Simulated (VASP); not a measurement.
# MgO (F-43m) in VASP: notebook

The runs below take MgO through relaxation of cell and atoms, single point, with r2SCAN, LDA.

All numbers are computed with VASP 6.6.1; they aren't measurements. Logs are shortened: lines on timing, memory, paths and dates and some standing lists are left out, and cuts for length are marked.

**1. The cell of the first run**

It takes space group F-43m (No. 216, cubic). The conventional cell has a = 4.612 Å, b = 4.612 Å, c = 4.612 Å, α = 90.00°, β = 90.00°, γ = 90.00°. Mg (site symmetry -43m) has 4 O at 2.00 Å within 2.6 Å. O (site symmetry -43m) has 4 Mg at 2.00 Å within 2.6 Å.

**2. Relaxation of cell and atoms, r2SCAN**

File POSCAR:

```
MgO
1.0
    0.0000000000      2.3060412418      2.3060412418
    2.3060412418      0.0000000000      2.3060412418
    2.3060412418      2.3060412418      0.0000000000
Mg O
1 1
Direct
    0.0000000000      0.0000000000      0.0000000000
    0.2500000000      0.2500000000      0.2500000000
```

File INCAR.step1:

```
SYSTEM = MgO
PREC = Accurate
ENCUT = 600
ISMEAR = -1
SIGMA = 0.02
LREAL = .FALSE.
LASPH = .TRUE.
NELM = 100
GGA = PE
ALGO = Normal
EDIFF = 1E-4
LWAVE = .TRUE.
LCHARG = .FALSE.
```

File INCAR.step2:

```
SYSTEM = MgO
PREC = Accurate
ENCUT = 600
EDIFF = 1E-6
ISMEAR = -1
SIGMA = 0.02
LREAL = .FALSE.
LASPH = .TRUE.
NELM = 100
ALGO = Normal
ISIF = 3
LWAVE = .FALSE.
LCHARG = .FALSE.
METAGGA = R2SCAN
LMIXTAU = .TRUE.
IBRION = 2
NSW = 80
EDIFFG = -0.005
ISTART = 1
```

File KPOINTS:

```
Automatic mesh
0
G
  8 8 8
  0 0 0
```

Potentials or basis: VASP PAW PBE potentials, release 64 (Mg, O).

Launch:

```console
$ cat potpaw_PBE.64/Mg/POTCAR potpaw_PBE.64/O/POTCAR > POTCAR
$ cp INCAR.step1 INCAR
$ mpirun -np 1 vasp_std > vasp.out
$ cp INCAR.step2 INCAR
$ mpirun -np 1 vasp_std > vasp.out
```

OUTCAR:

```text
SYSTEM = MgO
   PREC = Accurate
   ENCUT = 600
   EDIFF = 1E-6
   ISMEAR = -1
   LREAL = .FALSE.
   LASPH = .TRUE.
   NELM = 100
   ISIF = 3
   METAGGA = R2SCAN
   IBRION = 2
   NSW = 80
   EDIFFG = -0.005
   ISTART = 1

 ion  position               nearest neighbor table
   1  0.000  0.000  0.000-   2 2.00   2 2.00   2 2.00   2 2.00
   2  0.250  0.250  0.250-   1 2.00   1 2.00   1 2.00   1 2.00

  LATTYP: Found a face centered cubic cell.
 ALAT       =     4.6120824836

  Lattice vectors:

 A1 = (   0.0000000000,   2.3060412418,   2.3060412418)
 A2 = (   2.3060412418,   0.0000000000,   2.3060412418)
 A3 = (   2.3060412418,   2.3060412418,   0.0000000000)

Analysis of symmetry for initial positions (statically):
=====================================================================
 Subroutine PRICEL returns:
 Original cell was already a primitive cell.

 Routine SETGRP: Setting up the symmetry group for a
 face centered cubic supercell.

 Subroutine GETGRP returns: Found 24 space group operations
 (whereof 24 operations were pure point group operations)
 out of a pool of 48 trial point group operations.

The static configuration has the point symmetry T_d .

Analysis of symmetry for dynamics (positions and initial velocities):
=====================================================================
 Subroutine PRICEL returns:
 Original cell was already a primitive cell.

 Routine SETGRP: Setting up the symmetry group for a
 face centered cubic supercell.

 Subroutine GETGRP returns: Found 24 space group operations
 (whereof 24 operations were pure point group operations)
 out of a pool of 48 trial point group operations.

The dynamic configuration has the point symmetry T_d .

 Subroutine INISYM returns: Found 24 space group operations
 (whereof 24 operations are pure point group operations),
 and found     1 'primitive' translations

----------------------------------------------------------------------------------------

                                     Primitive cell

  volume of cell :      24.5263

  direct lattice vectors                    reciprocal lattice vectors
     0.000000000  2.306041242  2.306041242    -0.216821794  0.216821794  0.216821794
     2.306041242  0.000000000  2.306041242     0.216821794 -0.216821794  0.216821794
     2.306041242  2.306041242  0.000000000     0.216821794  0.216821794 -0.216821794

  length of vectors
[... 92 lines left out ...]
   PSTRESS=    0.0 pullay stress
   NELECT =       8.0000    total number of electrons
   NUPDOWN=      -1.0000    fix difference up-down
   EMIN   =  10.00;   EMAX   =-10.00  energy-range for DOS
   EFERMI =   0.00;   METHOD = LEGACY
   ISMEAR =    -1;   SIGMA  =   0.02  broadening in eV -4-tet -1-fermi 0-gaus
   EFERMI_NEDOS =   21; number of points for ismear=-14 and -15
   IALGO  =     38    algorithm
   IMIX   =      4    mixing-type and parameters
     AMIX     =   0.40;   BMIX     =  1.00
     AMIX_MAG =   1.60;   BMIX_MAG =  1.00
  volume/ion in A,a.u.               =      12.26        82.76
  Fermi-wavevector in a.u.,A,eV,Ry     =   1.126923  2.129577 17.278807  1.269957
  Thomas-Fermi vector in A             =   2.263607
   LORBIT       =      0    0 simple, 1 ext, 2 COOP (PROOUT), +10 PAW based schemes
   METAGGA = R2SCAN    functional components
   LHFCALC =     F    Hartree Fock is set to
   AEXX    =    0.0000 exact exchange contribution
   IVDW    =     0    specifies the selected vdW correction
   LEPSILON=     F    determine dielectric tensor
   LRPA    =     F    only Hartree local field effects (RPA)
 conjugate gradient relaxation of ions
 non-spin polarized calculation
  energy-cutoff  :      600.00
  volume of cell :       24.53
 maximum number of plane-waves:       869
 NGX is ok and might be reduce to    28
   NGX = 13   NGY = 13   NGZ = 13

--------------------------------------- Ionic step        1  -------------------------------------------

 number of electron       8.0000002 magnetization

 Free energy of the ion-electron system (eV)
  ---------------------------------------------------
  ext. energy  EPLUGINS =         0.00000000
  ---------------------------------------------------
  free energy    TOTEN  =       -15.84668210 eV

  energy without entropy =      -15.84668210  energy(sigma->0) =      -15.84668210

------------------------ aborting loop because EDIFF is reached ----------------------------------------

  FORCE on cell =-STRESS in cart. coord.  units (eV):
  Direction    XX          YY          ZZ          XY          YZ          ZX
  --------------------------------------------------------------------------------------
  -------------------------------------------------------------------------------------
  Total       -0.6804306     -0.6804306     -0.6804306      0.0000000      0.0000000      0.0000000
  in kB      -44.4491217    -44.4491217    -44.4491217      0.0000000      0.0000000      0.0000000
  external PRESSURE =     -44.4491217 kB  Pullay stress =       0.0000000 kB
[... 59 lines left out ...]
--------------------------------------- Ionic step        3  -------------------------------------------

 number of electron       8.0000001 magnetization

 Free energy of the ion-electron system (eV)
  ---------------------------------------------------
  ext. energy  EPLUGINS =         0.00000000
  ---------------------------------------------------
  free energy    TOTEN  =       -15.85956677 eV

  energy without entropy =      -15.85956677  energy(sigma->0) =      -15.85956677

 E-fermi :   0.8317     XC(G=0): -10.1929

 val. band max:        0.3859954497   @ k =   0.0000   0.0000   0.0000
 cond. band min:       4.7457574677   @ k =   0.0000   0.0000   0.0000
 fundamental gap:      4.3597620180
 Fermi energy:         0.8316714460

 k-point     1 :       0.0000    0.0000    0.0000
  band No.  band energies     occupation
      1     -16.4622      2.00000
      2       0.3860      2.00000
      3       0.3860      2.00000
      4       0.3860      2.00000
      5       4.7458      0.00000
      6      18.3730      0.00000
      7      18.3730      0.00000
      8      18.3730      0.00000
[... 243 lines left out ...]
 k-point    24 :      -0.3750    0.2500    0.1250
  band No.  band energies     occupation
      1     -15.7104      2.00000
      2      -2.1680      2.00000
      3      -0.6142      2.00000
      4      -0.0364      2.00000
      5       9.7269      0.00000
      6      11.6116      0.00000
      7      14.9658      0.00000
      8      16.5467      0.00000

 [... further k-points ...]
[... 5 lines left out ...]
  --------------------------------------------------------------------------------------
  -------------------------------------------------------------------------------------
  Total        0.0024018      0.0024018      0.0024018      0.0000000     -0.0000000      0.0000000
  in kB        0.1628627      0.1628627      0.1628627      0.0000000     -0.0000000      0.0000000
  external PRESSURE =       0.1628627 kB  Pullay stress =       0.0000000 kB
[... 17 lines left out ...]
  FREE ENERGIE OF THE ION-ELECTRON SYSTEM (eV)
  ---------------------------------------------------
  free  energy   TOTEN  =       -15.8595667651 eV

  energy  without entropy=      -15.8595667651  energy(sigma->0) =      -15.85956677

 reached required accuracy - stopping structural energy minimisation
```

OSZICAR.step1:

```text
N       E                     dE             d eps       ncg     rms          rms(c)
DAV:   1     0.220699258282E+02    0.22070E+02   -0.48703E+03   488   0.969E+02
DAV:   2    -0.130852525888E+02   -0.35155E+02   -0.34306E+02   568   0.155E+02
DAV:   3    -0.138659447869E+02   -0.78069E+00   -0.78069E+00   592   0.283E+01
DAV:   4    -0.138672691430E+02   -0.13244E-02   -0.13244E-02   584   0.121E+00
DAV:   5    -0.138672730451E+02   -0.39021E-05   -0.39021E-05   600   0.517E-02    0.828E+00
DAV:   6    -0.117462578137E+02    0.21210E+01   -0.15520E+01   464   0.264E+01    0.292E+00
DAV:   7    -0.117093083164E+02    0.36949E-01   -0.16418E-01   488   0.394E+00    0.150E+00
DAV:   8    -0.117038886027E+02    0.54197E-02   -0.43827E-02   480   0.308E+00    0.239E-01
DAV:   9    -0.117035887484E+02    0.29985E-03   -0.87674E-04   656   0.307E-01    0.856E-02
DAV:  10    -0.117039873727E+02   -0.39862E-03   -0.53822E-04   480   0.186E-01    0.103E-02
DAV:  11    -0.117039877359E+02   -0.36314E-06   -0.87748E-06   248   0.231E-02
   1 F= -.11703988E+02 E0= -.11703988E+02  d E =-.375570E-11
```

It took 80 s on 1 thread of Intel Xeon Platinum 8375C at 2.90GHz (Ice Lake), shared host; peak memory 0.17 GiB.

What came out:

| Quantity | Value |
| --- | --- |
| Free energy | -15.8596 eV |
| Relaxed volume | 11.81 Å³/atom |
| Relaxed cell | a = 3.221 Å, b = 3.221 Å, c = 3.221 Å, α = 60.00°, β = 60.00°, γ = 60.00° |
| Space group after relaxing (to 0.05 Å) | F-43m (No. 216) |
| Energy gained by relaxing | 6.4 meV/atom |
| Ionic steps | 3 |
| Pressure after relaxing | 0.0 GPa |
| Band gap on the k mesh | 4.36 eV, direct |

The path:
```csv
step,energy change (eV),largest force (eV/Å),pressure (GPa),volume (Å³)
1,0.0000,0.0000,-4.44,24.53
2,-0.0114,0.0000,1.65,23.34
3,-0.0129,0.0000,0.02,23.63
```

Final structure:
```
Mg O
1.0
     0.00000    2.27755    2.27755
     2.27755    0.00000    2.27755
     2.27755    2.27755    0.00000
Mg O
1 1
Direct
  0.00000 0.00000 0.00000
  0.25000 0.25000 0.25000
```

Levels at points of the mesh, in eV from the valence-band top:
```
           k point  band 1  band 2  band 3  band 4  band 5  band 6  band 7  band 8
(0.00, 0.00, 0.00)  -16.85    0.00    0.00    0.00    4.36   17.99   17.99   17.99
(0.50, 0.00, 0.00)  -16.20   -3.03   -0.18   -0.18    9.67   10.59   15.59   15.59
(0.50, 0.50, 0.00)  -16.00   -2.51   -0.75   -0.75    6.96   12.52   15.41   17.88
```

Caveat: the PAW data sets were made with another functional, which shifts forces and pressure a little.

**3. Single point, LDA**

This run uses another cell than the first one, of 11.88 Å³/atom, 0.969 times its volume.

File INCAR:

```
SYSTEM = MgO
ALGO = Normal
EDIFF = 1E-6
ENCUT = 600
GGA_COMPAT = .False.
ISIF = 2
ISMEAR = 0
LASPH = .True.
LCHARG = .False.
LREAL = .False.
LWAVE = .False.
NBANDS = 15
NELM = 120
PREC = Accurate
SIGMA = 0.01
```

File KPOINTS:

```
k-points
0
Gamma
  10 10 10
  0 0 0
```

File POSCAR:

```
MgO
1.0
    0.0000000000      2.2820056617      2.2820056617
    2.2820056617      0.0000000000      2.2820056617
    2.2820056617      2.2820056617      0.0000000000
Mg O
1 1
Direct
    0.0000000000      0.0000000000      0.0000000000
    0.2500000000      0.2500000000      0.2500000000
```

Potentials or basis: VASP PAW LDA potentials, release 64 (Mg_sv, O).

Launch:

```console
$ cat potpaw_LDA.64/Mg_sv/POTCAR potpaw_LDA.64/O/POTCAR > POTCAR
$ mpirun -np 1 vasp_std > vasp.out
```

Wall time 17 s (1 thread of AMD EPYC 7R43 (Zen 3), shared host); peak memory 0.11 GiB.

It converged, with:

```yaml
Free_energy: -12.8853 eV
Pressure: -3.5 GPa
Band_gap_on_the_k_mesh: 3.56 eV, direct
```

Levels at points of the mesh, in eV from the valence-band top:
```
           k point  band 6  band 7  band 8  band 9  band 10  band 11
(0.00, 0.00, 0.00)    0.00    0.00    0.00    3.56    16.51    16.51
(0.50, 0.00, 0.00)   -3.08   -0.18   -0.18    8.62     9.55    14.37
(0.50, 0.50, 0.00)   -2.56   -0.75   -0.75    6.09    11.34    13.90
```

Caveat: the cutoff is under 1.25 times the usual one of these potentials, so pressure, stress and relaxed cells hold a basis-set (Pulay) error. A hybrid or GW would open this gap; LDA tends to underestimate it.

Refining the calculation:

There is a fault in the input of one of the VASP runs behind these results (MgO, LDA, 10×10×10 mesh, Mg_sv). ENCUT = 600 eV leaves little margin over the default cutoff (ENMAX) of the Mg_sv potential. An incomplete basis shows most in the stress, where it acts as a false pressure (Pulay stress), and so also in a relaxed cell. The usual choice for stresses is about 1.3 times the largest ENMAX.

So the calculation was run again with this line in the INCAR, and nothing else changed:

```
ENCUT = 650
```

|  | first run | second run |
| --- | --- | --- |
| pressure (GPa) | -3.46 | -3.77 |
| gap on the k mesh (eV) | 3.56 | 3.56 |

With the change the pressure falls by 0.31 GPa. As far as this setting goes, the second run's values are the better ones. The other settings and the input cell are as before, and weren't tested.

Both runs used VASP 6.6.1, the later one in a build with local bug fixes that don't change this comparison. The second took 9 s on one core of an Intel Xeon 6975P-C, on a shared host.
